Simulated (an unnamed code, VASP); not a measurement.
# Cross-check of Te2Mo between VASP and the unnamed code, part 2 of 2

One calculation is typed for both programs; each brings its own data sets. How far apart do they land? The cell is taken from a series of runs on this material, whose earlier steps may have relaxed, scaled, displaced or heated it; both programs get it as it stands.

VASP 6.6.1 and the unnamed code.

So far: The structure; the unnamed code: zone-centre phonons, PBEsol.

**3. VASP: zone-centre phonons, PBEsol**

Level of this step: PBEsol, no spin polarisation; plane waves and PAW (Mo_sv, Te) (VASP).

The same cell, functional, mesh and smearing now go to VASP, with its own data sets.

Lines of VASP's logs that name or quote its potential files are left out.

The input, INCAR:

```
SYSTEM = Te2Mo
PREC = Accurate
ENCUT = 500
EDIFF = 1E-08
NELM = 120
ISMEAR = 1
SIGMA = 0.2
LREAL = .FALSE.
ALGO = Normal
GGA = PS
NBANDS = 19
LASPH = .TRUE.
LORBIT = 11
LWAVE = .FALSE.
LCHARG = .FALSE.
ISIF = 2
LDIPOL = .TRUE.
IDIPOL = 3
DIPOL = 0.5 0.5 0.329
LVHAR = .TRUE.
IBRION = 8
GGA_COMPAT = .FALSE.
NELMDL = -8
KPAR = 2
```

The input, POSCAR:

```
Te2Mo
1.0
    3.5324909119      0.0000000000      0.0000000000
   -1.7662454559      3.0592268683      0.0000000000
    0.0000000000      0.0000000000     30.4240000000
Mo Te
1 2
Direct
    0.0000000000      0.0000000000      0.3286878780
    0.3333333333      0.6666666667      0.3883959742
    0.6666666667      0.3333333333      0.2689797818
```

The input, KPOINTS:

```
Automatic mesh
0
Gamma
15 15 1
0 0 0
```

The projector-augmented-wave data sets are Mo_sv and Te (PBE family, release 64).

Run with:

```sh
mpirun -np 2 vasp_std
```

Numbers of over 12 decimals in the logs are rounded to 6 here.

What it wrote:

```text
[banner, memory and clock lines left out]
running    2 mpi-ranks, on    1 nodes
 distrk:  each k-point on    1 cores,    2 groups
 distr:  one band on    1 cores,    1 groups

 POSCAR found type information on POSCAR MoTe
 POSCAR found :  2 types and       3 ions
|                                                                             |
|               ----> ADVICE to this user running VASP <----                  |
|                                                                             |
|     You enforced a specific xc type in the INCAR file but a different       |
|     [... a line on the potential file left out ...]
|     I HOPE YOU KNOW WHAT YOU ARE DOING!                                     |
|                                                                             |

 LDA part: xc-table for (Slater+PW92), standard interpolation
 POSCAR, INCAR and KPOINTS ok, starting setup
 FFT: planning ... GRIDC
 FFT: planning ... GRID_SOFT
 FFT: planning ... GRID
 WAVECAR not read
 entering main loop
       N       E                     dE             d eps       ncg     rms          rms(c)
DAV:   1     0.129961931658E+03    0.12996E+03   -0.11959E+04  1458   0.964E+02
DAV:   2    -0.856099518639E+01   -0.13852E+03   -0.13675E+03  1474   0.191E+02
DAV:   3    -0.195981554006E+02   -0.11037E+02   -0.10862E+02  1431   0.467E+01
DAV:   4    -0.198246423589E+02   -0.22649E+00   -0.22583E+00  1503   0.695E+00
DAV:   5    -0.198274919306E+02   -0.28496E-02   -0.28485E-02  1426   0.851E-01
DAV:   6    -0.198275620355E+02   -0.70105E-04   -0.70104E-04  1531   0.110E-01
DAV:   7    -0.198275629481E+02   -0.91260E-06   -0.91222E-06  1438   0.128E-02
DAV:   8    -0.198275629746E+02   -0.26465E-07   -0.26262E-07  1561   0.165E-03    0.154E+01
DAV:   9    -0.193901512050E+02    0.43741E+00   -0.55284E+00  1041   0.129E+01    0.621E+00
DAV:  10    -0.194083422541E+02   -0.18191E-01   -0.63257E+00  1099   0.114E+01    0.479E+00
DAV:  11    -0.190632579900E+02    0.34508E+00   -0.17965E+00  1089   0.651E+00    0.139E+00
DAV:  12    -0.190666015884E+02   -0.33436E-02   -0.11874E-01  1237   0.183E+00    0.839E-01
DAV:  13    -0.190598966044E+02    0.67050E-02   -0.36591E-02  1125   0.109E+00    0.198E-01
DAV:  14    -0.190598754978E+02    0.21107E-04   -0.10808E-03  1337   0.195E-01    0.110E-01
[...]
DAV:  24    -0.190605056989E+02   -0.52917E-05   -0.13267E-07  1085   0.911E-04    0.993E-04
DAV:  25    -0.190605080764E+02   -0.23776E-05   -0.28755E-08  1056   0.517E-04    0.606E-04
DAV:  26    -0.190605094366E+02   -0.13602E-05   -0.17346E-08   999   0.587E-04    0.554E-04
DAV:  27    -0.190605099472E+02   -0.51059E-06   -0.17845E-09   982   0.206E-04    0.198E-04
DAV:  28    -0.190605101338E+02   -0.18664E-06    0.82718E-10   903   0.177E-04    0.159E-04
DAV:  29    -0.190605101755E+02   -0.41644E-07    0.26421E-09   822   0.702E-05    0.587E-05
DAV:  30    -0.190605101919E+02   -0.16441E-07    0.28308E-09   707   0.295E-05    0.213E-05
DAV:  31    -0.190605101977E+02   -0.57444E-08    0.29089E-09   697   0.189E-05
   1 F= -.19060510E+02 E0= -.19061585E+02  d E =0.322570E-02
 Linear response reoptimize wavefunctions to high precision
DAV:   1    -0.190605101996E+02   -0.19331E-08    0.29040E-09   785   0.105E-05
DAV:   2    -0.190605101996E+02    0.54570E-11    0.29221E-09   630   0.341E-06
DAV:   3    -0.190605101996E+02   -0.27285E-10    0.29233E-09   624   0.171E-06
 Linear response DOF=           4
 Linear response progress:
  Degree of freedom:   1/  4
       N       E                     dE             d eps       ncg     rms          rms(c)
RMM:   1    -0.783549895543E+00   -0.78355E+00    0.41501E+00  2610   0.212E+01
RMM:   2    -0.581866715488E+00    0.20168E+00   -0.31059E-01  3682   0.378E+00    0.111E-01
RMM:   3    -0.582642746172E+00   -0.77603E-03   -0.56233E-03  4732   0.499E-01    0.574E-02
RMM:   4    -0.582053340193E+00    0.58941E-03   -0.47596E-04  5338   0.133E-01    0.224E-02
RMM:   5    -0.581889159985E+00    0.16418E-03   -0.74421E-05  5460   0.443E-02    0.470E-03
RMM:   6    -0.581926051217E+00   -0.36891E-04   -0.14401E-05  5278   0.156E-02    0.229E-03
RMM:   7    -0.581935256376E+00   -0.92052E-05   -0.45663E-06  5345   0.706E-03    0.115E-03
RMM:   8    -0.581951070770E+00   -0.15814E-04   -0.35130E-06  5068   0.381E-03    0.510E-04
RMM:   9    -0.581952592862E+00   -0.15221E-05   -0.89014E-07  5435   0.177E-03    0.707E-05
RMM:  10    -0.581952812718E+00   -0.21986E-06   -0.51580E-07  5934   0.908E-04    0.926E-05
RMM:  11    -0.581953240399E+00   -0.42768E-06   -0.33290E-07  5707   0.491E-04    0.769E-05
RMM:  12    -0.581954952234E+00   -0.17118E-05   -0.33686E-07  4983   0.383E-04    0.186E-05
RMM:  13    -0.581954945255E+00    0.69784E-08   -0.17939E-07  5967   0.181E-04    0.886E-06
RMM:  14    -0.581954819926E+00    0.12533E-06   -0.11352E-07  4986   0.105E-04    0.699E-06
RMM:  15    -0.581954923136E+00   -0.10321E-06   -0.76794E-08  5406   0.636E-05    0.305E-06
RMM:  16    -0.581954974765E+00   -0.51629E-07   -0.49701E-08  5727   0.389E-05    0.979E-07
RMM:  17    -0.581955022761E+00   -0.47996E-07   -0.38761E-08  5572   0.250E-05    0.142E-06
RMM:  18    -0.581954990457E+00    0.32304E-07   -0.23009E-08  4564   0.159E-05    0.101E-06
RMM:  19    -0.581954986946E+00    0.35109E-08   -0.14848E-08  3344   0.922E-06    0.145E-06
 first order change of Fermi-energy   0.49540E-03
 force on displaced ion       1 direction 1 :  -7.421   0.000   0.000
 Linear response progress:
  Degree of freedom:   2/  4
       N       E                     dE             d eps       ncg     rms          rms(c)
RMM:   1    -0.897908062017E+00   -0.89791E+00    0.49633E+00  1222   0.210E+01
RMM:   2    -0.721840527757E+00    0.17607E+00   -0.31285E-01  1699   0.359E+00    0.529E-01
RMM:   3    -0.699022690305E+00    0.22818E-01   -0.11350E-01  1963   0.113E+00    0.318E-01
RMM:   4    -0.688913200917E+00    0.10109E-01   -0.83694E-03  1804   0.383E-01    0.994E-02
RMM:   5    -0.688744652307E+00    0.16855E-03   -0.13612E-03  1949   0.138E-01    0.474E-02
RMM:   6    -0.688828749155E+00   -0.84097E-04   -0.72395E-05  2192   0.388E-02    0.437E-02
RMM:   7    -0.689086361379E+00   -0.25761E-03   -0.90011E-05  1762   0.408E-02    0.223E-02
RMM:   8    -0.689181978683E+00   -0.95617E-04   -0.21377E-05  1912   0.241E-02    0.138E-02
RMM:   9    -0.689178736984E+00    0.32417E-05   -0.53284E-07  2175   0.759E-03    0.768E-03
RMM:  10    -0.689310262255E+00   -0.13153E-03   -0.28783E-06  1813   0.857E-03    0.712E-03
RMM:  11    -0.689375416823E+00   -0.65155E-04    0.18818E-06  1894   0.578E-03    0.277E-03
RMM:  12    -0.689407589252E+00   -0.32172E-04    0.18901E-06  1942   0.397E-03    0.133E-03
RMM:  13    -0.689424797985E+00   -0.17209E-04    0.16460E-06  2074   0.307E-03    0.189E-03
RMM:  14    -0.689422713656E+00    0.20843E-05    0.19396E-06  2002   0.210E-03    0.629E-04
[...]
RMM:  21    -0.689404039003E+00   -0.17871E-07    0.61604E-09  2005   0.305E-05    0.164E-05
RMM:  22    -0.689404179023E+00   -0.14002E-06    0.31414E-09  2127   0.124E-05    0.116E-05
RMM:  23    -0.689404520978E+00   -0.34195E-06    0.20654E-09  1937   0.118E-05    0.782E-06
RMM:  24    -0.689404584533E+00   -0.63555E-07    0.66786E-09  2015   0.425E-06    0.397E-06
RMM:  25    -0.689404842294E+00   -0.25776E-06    0.38992E-09  1811   0.575E-06    0.363E-06
RMM:  26    -0.689404864901E+00   -0.22608E-07    0.69400E-09  1488   0.214E-06    0.221E-06
RMM:  27    -0.689404880535E+00   -0.15634E-07    0.14353E-09  1499   0.212E-06    0.663E-07
RMM:  28    -0.689404880751E+00   -0.21621E-09    0.96937E-10  1022   0.103E-06    0.300E-07
 first order change of Fermi-energy   0.10145E+00
 force on displaced ion       1 direction 3 :   0.000   0.000 -42.201
 Linear response progress:
  Degree of freedom:   3/  4
       N       E                     dE             d eps       ncg     rms          rms(c)
RMM:   1    -0.406836022809E-01   -0.40684E-01   -0.94595E-03 10635   0.928E-01
RMM:   2    -0.372835733489E-01    0.34000E-02   -0.41633E-03  7334   0.305E-01    0.704E-02
RMM:   3    -0.373443243457E-01   -0.60751E-04   -0.29011E-04  7340   0.771E-02    0.407E-02
RMM:   4    -0.373510119631E-01   -0.66876E-05   -0.23741E-05  7662   0.244E-02    0.253E-02
RMM:   5    -0.373625623405E-01   -0.11550E-04   -0.97328E-06  7151   0.163E-02    0.274E-03
RMM:   6    -0.373560158467E-01    0.65465E-05    0.27824E-08  7891   0.430E-03    0.860E-04
RMM:   7    -0.373528627019E-01    0.31531E-05    0.33434E-08  7792   0.112E-03    0.606E-04
RMM:   8    -0.373523770750E-01    0.48563E-06   -0.34850E-09  7306   0.457E-04    0.453E-04
RMM:   9    -0.373521084663E-01    0.26861E-06   -0.13289E-08  7294   0.248E-04    0.899E-05
RMM:  10    -0.373520803618E-01    0.28104E-07   -0.98788E-09  8347   0.779E-05    0.483E-05
RMM:  11    -0.373520693680E-01    0.10994E-07   -0.21689E-09  7623   0.191E-05    0.195E-05
RMM:  12    -0.373520612122E-01    0.81558E-08   -0.32501E-09  7755   0.125E-05    0.372E-06
 first order change of Fermi-energy   0.16015E-03
 force on displaced ion       2 direction 1 :  -4.831   0.001   0.001
 Linear response progress:
  Degree of freedom:   4/  4
       N       E                     dE             d eps       ncg     rms          rms(c)
RMM:   1    -0.120588420668E+00   -0.12059E+00   -0.46373E-02  2643   0.165E+00
RMM:   2    -0.853798645207E-01    0.35209E-01   -0.13285E-02  1773   0.569E-01    0.320E-01
RMM:   3    -0.808906284029E-01    0.44892E-02   -0.23414E-02  1784   0.465E-01    0.219E-01
[... 11 lines left out ...]
RMM:  15    -0.789252540716E-01    0.15223E-05    0.90525E-08  1821   0.320E-04    0.724E-05
RMM:  16    -0.789236468117E-01    0.16073E-05    0.16388E-07  1899   0.264E-04    0.780E-05
RMM:  17    -0.789227736481E-01    0.87316E-06    0.54720E-09  1833   0.108E-04    0.502E-05
RMM:  18    -0.789223516688E-01    0.42198E-06    0.40724E-08  1894   0.722E-05    0.181E-05
RMM:  19    -0.789220646346E-01    0.28703E-06    0.46214E-08  1804   0.385E-05    0.211E-05
RMM:  20    -0.789220740616E-01   -0.94270E-08    0.14880E-09  1707   0.864E-06    0.825E-06
 first order change of Fermi-energy  -0.15351E+00
 force on displaced ion       2 direction 3 :   0.000   0.000  -4.522
 Linear response finished
```

OUTCAR, selected parts (step 3):

```text
ion  position               nearest neighbor table
   1  0.000  0.000  0.329-   3 2.73   2 2.73   3 2.73   2 2.73   3 2.73   2 2.73
   2  0.333  0.667  0.388-   1 2.73   1 2.73   1 2.73
   3  0.667  0.333  0.269-   1 2.73   1 2.73   1 2.73

  LATTYP: Found a hexagonal cell.
 ALAT       =     3.5324909119
 C/A-ratio  =     8.6126194685

 Subroutine GETGRP returns: Found 12 space group operations
 (whereof  6 operations were pure point group operations)

The static configuration has the point symmetry C_3v.
 The point group associated with its full space group is D_3d.

 Found     27 irreducible k-points:

   k-points           NKPTS =     27   k-points in BZ     NKDIM =     27   number of bands    NBANDS=     19

   dimension x,y,z NGX =    28 NGY =   28 NGZ =  224
   dimension x,y,z NGXF=    56 NGYF=   56 NGZF=  448

   ENCUT  =  500.0 eV  36.75 Ry    6.06 a.u.   6.44  6.44 55.47*2*pi/ulx,y,z

   NELECT =      26.0000    total number of electrons

 k-points in reciprocal lattice and weights: Automatic mesh
   0.00000000  0.00000000  0.00000000       0.004
   0.06666667 -0.00000000  0.00000000       0.027
   0.13333333  0.00000000  0.00000000       0.027
   0.20000000 -0.00000000  0.00000000       0.027
   0.26666667  0.00000000  0.00000000       0.027
   0.33333333 -0.00000000  0.00000000       0.027
   0.40000000 -0.00000000  0.00000000       0.027
   0.46666667 -0.00000000  0.00000000       0.027
   0.06666667  0.06666667  0.00000000       0.027
[...]
0.33333333  0.26666667  0.00000000       0.053
   0.33333333  0.33333333  0.00000000       0.009

 dipolmoment           0.000000      0.000000      0.000000 electrons x Angstroem

 average (electrostatic) potential at core
       1 -83.2466       2 -95.9464       3 -95.9464

  Total       -1.5847888     -1.5847888      0.0879351     -0.0000000      0.0000000      0.0000000
  in kB       -7.7227667     -7.7227667      0.4285130     -0.0000000      0.0000000      0.0000000
  external PRESSURE =      -5.0056735 kB  Pullay stress =       0.0000000 kB

  energy-cutoff  :      500.00
  volume of cell :      328.78
      direct lattice vectors                 reciprocal lattice vectors
     3.532490912  0.000000000  0.000000000     0.283086362  0.163439987  0.000000000
    -1.766245456  3.059226868  0.000000000     0.000000000  0.326879974  0.000000000
     0.000000000  0.000000000 30.424000000     0.000000000  0.000000000  0.032868788

 POSITION                                       TOTAL-FORCE (eV/Angst)
 -----------------------------------------------------------------------------------
      0.00000      0.00000     10.00000        -0.000000     -0.000000      0.000000
     -0.00000      2.03948     11.81656         0.000000     -0.000000      0.026416
      1.76625      1.01974      8.18344        -0.000000      0.000000     -0.026416
 -----------------------------------------------------------------------------------
    total drift:                               -0.000000      0.000000      0.000030

 Eigenvectors and eigenvalues of the dynamical matrix
 ----------------------------------------------------

   1 f  =   10.691544 THz    67.176952 2PiTHz  356.631522 cm-1    44.216653 meV
             X         Y         Z           dx          dy          dz
      0.000000  0.000000 10.000000    -0.000000   -0.000000    0.972733
     -0.000000  2.039485 11.816559    -0.000000   -0.000000   -0.163997
      1.766245  1.019742  8.183441     0.000000    0.000000   -0.163997

   2 f  =    5.101890 THz    32.056118 2PiTHz  170.180719 cm-1    21.099711 meV
             X         Y         Z           dx          dy          dz
      0.000000  0.000000 10.000000     0.774684    0.355225    0.000000
     -0.000000  2.039485 11.816559    -0.336254   -0.154187    0.000000
      1.766245  1.019742  8.183441    -0.336254   -0.154187   -0.000000

   3 f  =    5.101890 THz    32.056118 2PiTHz  170.180719 cm-1    21.099711 meV
             X         Y         Z           dx          dy          dz
      0.000000  0.000000 10.000000    -0.355225    0.774684   -0.000000
     -0.000000  2.039485 11.816559     0.154187   -0.336254   -0.000000
      1.766245  1.019742  8.183441     0.154187   -0.336254    0.000000

   4 f  =    4.768172 THz    29.959311 2PiTHz  159.049111 cm-1    19.719568 meV
             X         Y         Z           dx          dy          dz
      0.000000  0.000000 10.000000    -0.000000    0.000000   -0.000000
     -0.000000  2.039485 11.816559     0.000000   -0.000000    0.707107
      1.766245  1.019742  8.183441    -0.000000    0.000000   -0.707107

   5 f  =    3.373700 THz    21.197582 2PiTHz  112.534516 cm-1    13.952496 meV
             X         Y         Z           dx          dy          dz
      0.000000  0.000000 10.000000    -0.000000    0.000000   -0.000000
     -0.000000  2.039485 11.816559    -0.642755   -0.294730    0.000000
      1.766245  1.019742  8.183441     0.642755    0.294730   -0.000000

   6 f  =    3.373700 THz    21.197582 2PiTHz  112.534516 cm-1    13.952496 meV
             X         Y         Z           dx          dy          dz
      0.000000  0.000000 10.000000     0.000000    0.000000    0.000000
     -0.000000  2.039485 11.816559     0.294730   -0.642755    0.000000
      1.766245  1.019742  8.183441    -0.294730    0.642755    0.000000

   7 f/i=    0.002609 THz     0.016394 2PiTHz    0.087031 cm-1     0.010790 meV
             X         Y         Z           dx          dy          dz
      0.000000  0.000000 10.000000    -0.492400    0.176698    0.000000
     -0.000000  2.039485 11.816559    -0.567212    0.203544    0.000000
      1.766245  1.019742  8.183441    -0.567212    0.203544    0.000000

   8 f/i=    0.002609 THz     0.016394 2PiTHz    0.087031 cm-1     0.010790 meV
             X         Y         Z           dx          dy          dz
      0.000000  0.000000 10.000000     0.176698    0.492400   -0.000000
     -0.000000  2.039485 11.816559     0.203544    0.567212    0.000000
      1.766245  1.019742  8.183441     0.203544    0.567212    0.000000

   9 f/i=    3.495270 THz    21.961428 2PiTHz  116.589652 cm-1    14.455268 meV
             X         Y         Z           dx          dy          dz
      0.000000  0.000000 10.000000     0.000000   -0.000000    0.231927
     -0.000000  2.039485 11.816559     0.000000   -0.000000    0.687826
      1.766245  1.019742  8.183441     0.000000   -0.000000    0.687826

 ELASTIC MODULI CONTR FROM IONIC RELAXATION (kBar)
 Direction    XX          YY          ZZ          XY          YZ          ZX
 --------------------------------------------------------------------------------
 XX        -108.4365    -66.9824   -184.8684     -0.0000     64.1134      0.0000
 YY         -66.9824   -108.4365   -184.8684     -0.0000    -64.1134     -0.0000
 ZZ        -184.8684   -184.8684   -389.6537     -0.0000     -0.0000     -0.0000
 XY          -0.0000     -0.0000     -0.0000    -20.7271     -0.0000     55.9348
 YZ          64.1134    -64.1134     -0.0000     -0.0000   -198.3168     -0.0000
 ZX           0.0000     -0.0000     -0.0000     55.9348     -0.0000   -150.9479
 --------------------------------------------------------------------------------

 vacuum level on the upper side and lower side of the slab         2.931         2.931
```

This run has no spin polarisation, so a moment on Mo, if there is one, isn't seen. Energies printed during the response cycles are not total energies of the cell. The PAW data sets were made with PBE, which is usual practice but a small mismatch for other functionals.

**4. Side by side**

Known differences besides the potentials themselves: the unnamed code cuts the interaction across the vacuum, VASP repeats the sheet with a dipole correction (LDIPOL); the data sets hold 46 valence electrons in the unnamed code (on its PAW soft_1 files) and 26 in VASP; the cutoff is 420 eV in the unnamed code and 500 eV in VASP; the unnamed code makes its cores anew for this functional, VASP keeps those of its PBE data sets. Total energies have different zeros and are not compared.

The two programs side by side:

```tsv
quantity	unnamed code	VASP	difference
frequency 1 of the sorted lists (cm⁻¹)	0.0	-116.6	+116.6
```

That frequency is where the two lists differ most. Here are all the zone-centre modes by rising frequency (cm⁻¹; imaginary ones negative). Three are rigid translations and should lie at zero:

```tsv
program	modes
unnamed code	0.0, 0.0, 0.0, 112.4, 112.4, 158.5, 170.3, 170.3, 252.3
VASP	-116.6, -0.1, -0.1, 112.5, 112.5, 159.0, 170.2, 170.2, 356.6
```

Not compared: the zone-centre modes one by one (VASP has an acoustic mode far from zero). Where the cell holds vacuum, a pressure given here is an average over it and none of the material.

**5. What came out**

```
difference in frequency 1 of the sorted lists (zone-centre phonons, PBEsol) : 117 cm⁻¹
```

In words: The difference in frequency 1 of the sorted lists is 117 cm⁻¹ (zone-centre phonons, PBEsol). The data sets hold unlike numbers of valence electrons (46 in the unnamed code and 26 in VASP), so part of the differences may come from the potentials. What causes the difference of the zone-centre phonons, PBEsol pair stays open here. How closely two codes agree says nothing of how well the functional describes the real material.

**Going back: the dipole correction in a response run**

The input of VASP's phonon run in step 3 combines linear response (IBRION = 8) with the dipole correction (LDIPOL). VASP doesn't warn of that, but in this version the combination can spoil the modes that move atoms along the normal. The modes show it: a free slab can be moved in any direction at no cost, so three of them must be zero, yet only two lie within 10 cm⁻¹ of zero.

The rerun leaves the dipole correction out. Changes to INCAR:

```diff
-LDIPOL = .TRUE.
-IDIPOL = 3
-DIPOL = 0.5 0.5 0.329
-LVHAR = .TRUE.
-KPAR = 2
+KPAR = 8
```

KPAR shares the k points among the ranks. The runs of the test:

| run | LDIPOL |
| --- | --- |
| first run | on |
| rerun | off |
| finite displacements | on |

The modes in cm⁻¹, with imaginary ones negative and each column sorted, so that a row need not be the same vibration throughout:

| no. | first run | rerun | finite displacements | unnamed code, unchanged |
| --- | --- | --- | --- | --- |
| 1 | -116.6 | -0.1 | -0.1 | 0.0 |
| 2 | -0.1 | -0.1 | -0.1 | 0.0 |
| 3 | -0.1 | -0.1 | 0.0 | 0.0 |
| 4 | 112.5 | 112.5 | 112.4 | 112.4 |
| 5 | 112.5 | 112.5 | 112.4 | 112.4 |
| 6 | 159.0 | 159.0 | 158.9 | 158.5 |
| 7 | 170.2 | 170.2 | 170.2 | 170.3 |
| 8 | 170.2 | 170.2 | 170.2 | 170.3 |
| 9 | 356.6 | 253.2 | 253.2 | 252.3 |

Finite displacements (IBRION = 6) are an independent check, and do work with the dipole correction. Row by row, the rerun and that check differ by at most 0.2 cm⁻¹. Differences are taken before rounding. The first run was on 2 MPI ranks of AMD EPYC 7R43 (Zen 3), shared host. The new runs used another build of VASP 6.6.1, on 8 MPI ranks of AMD EPYC (Zen 4) in a virtual machine, shared host.

Row by row, the first run and the rerun differ most at no. 1 (-116.6 against -0.1 cm⁻¹) and no. 9 (356.6 against 253.2 cm⁻¹). Row by row, the rerun and the unnamed code differ by at most 0.9 cm⁻¹. The new values replace the first ones. The other numbers above are still those of the first settings.

[Lines on the potential files, build, host, timing and source positions are cut from VASP's logs without a mark.]

[Logs are printed without paths, hosts, clocks, repeated set-up lines and the standing remarks that a program may print on its own settings, such as how far it seeks lower states.]

[Hosts, paths, dates, database ids (printed as entryN), source tags and the programs' standing remarks are cut or masked in the printed files.]

[VASP runs that did not converge can be left out without a line of their own.]
